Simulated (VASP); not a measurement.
Wanted: the native input for a VASP 6.6.1 run.

```yaml
Task: single point
Functional: PBE
Potentials_or_basis: VASP PAW PBE potentials, release 64 (Tb, Si)
Cutoff: 520 eV
k_mesh: 5 × 5 × 5
Occupations: fermi-dirac, width 0.05 eV
Spin: collinear spin, ferromagnetic start
Starting_moments: "[6.0, 6.0, 6.0, 6.0, 6.0, 6.0, 0.0, 0.0] μB"
Further_INCAR_settings: ALGO = Normal; EDIFF = 1e-07; NBANDS = 75
```

The structure of Tb3Si lies in POSCAR:

```
Tb3Si
1.0
    6.7234658452      0.0000000000      0.0000000000
   -3.3617329226      5.8226922234      0.0000000000
    0.0000000000      0.0000000000      5.1010800000
Tb Si
6 2
Direct
    0.1775545050      0.3551090100      0.2500000000
    0.1775545050      0.8224454950      0.2500000000
    0.6448909900      0.8224454950      0.2500000000
    0.8224454950      0.6448909900      0.7500000000
    0.8224454950      0.1775545050      0.7500000000
    0.3551090100      0.1775545050      0.7500000000
    0.3333333333      0.6666666667      0.7500000000
    0.6666666667      0.3333333333      0.2500000000
```

The cell comes from a database or a generator and needn't be the stable form of this composition.

These files were run (other wordings do the same):

INCAR

```
ALGO     = Normal         # electronic algorithm
EDIFF    = 1E-7           # SCF threshold, eV
ENCUT    = 520            # plane-wave cutoff, eV
GGA      = PE             # functional
ISIF     = 2              # what is computed and relaxed
ISMEAR   = -1             # smearing method
ISPIN    = 2              # spin polarisation
LASPH    = True           # aspherical terms in the spheres
LCHARG   = False          # write CHGCAR
LMAXMIX  = 6              # l up to which the mixer works
LORBIT   = 11             # projections on sites
LREAL    = False          # projectors in reciprocal space
LWAVE    = False          # write WAVECAR
MAGMOM   = 6 6 6 6 6 6 0 0 # initial moments
NBANDS   = 75             # bands
NELM     = 150            # most SCF steps
PREC     = Accurate       # precision mode
SIGMA    = 0.05           # smearing width, eV
```

KPOINTS

```
k-points
0
Gamma
  5 5 5
```

Potentials or basis: VASP PAW PBE potentials, release 64 (Tb, Si).

Run with:

```sh
$ cat potpaw_PBE.64/Tb/POTCAR potpaw_PBE.64/Si/POTCAR > POTCAR
$ mpirun -np 1 vasp_std > vasp.out
```

Results of the run:

```json
{"Pressure": "1.1 GPa", "Largest force": "0.099 eV/Å", "Net moment": "28.00 μB per cell", "Site moments": "Tb +5.20; Si -0.04 μB", "Valence electrons inside the program's atomic spheres": "Tb 16.44; Si 1.59"}
```

Caveat: the magnetic or orbital state may not be the lowest.

Wall time 100 min on 1 thread of AMD EPYC 7R43 64-Core Processor (Zen 3), with other jobs on the host, peak memory 0.55 GiB.

Checking the settings:

There is a warning in the output of the VASP run above:

```
Your highest band is occupied at some k-points! Unless you are
performing a calculation for an insulator or semiconductor, without
unoccupied bands, you have included TOO FEW BANDS!! Please increase
the parameter NBANDS in file INCAR to ensure that the highest band
is unoccupied at all k-points. It is always recommended to include
a few unoccupied bands to accelerate the convergence of
molecular-dynamics runs (even for insulators or semiconductors),
since the presence of unoccupied bands improves wavefunction
prediction and helps to suppress 'band-crossings'.
```

With 75 bands the highest one wasn't always empty. A run without an empty band can't tell whether further states should be occupied, and if they should, its results are off.

So the calculation was run again with this line in the INCAR, and nothing else changed:

```
NBANDS = 105
```

The warning no longer appears.

|  | first run | second run |
| --- | --- | --- |
| energy per atom, σ → 0 (eV) | -8.5337 | -8.8093 |
| pressure (GPa) | 1.13 | -0.94 |
| size of the cell's net moment (μB) | 28.00 | 35.43 |
| largest force on an atom (eV/Å) | 0.099 | 0.103 |

With the change the net moment rises by 7.43 μB and the energy per atom falls by 0.2756 eV. The two runs also end with different moments, so these changes may include one of magnetic state.

Both runs used VASP 6.6.1, the later one in a build with local bug fixes that don't change this comparison. The second took 45 min on one core of an Intel Xeon 6975P-C, on a shared host.
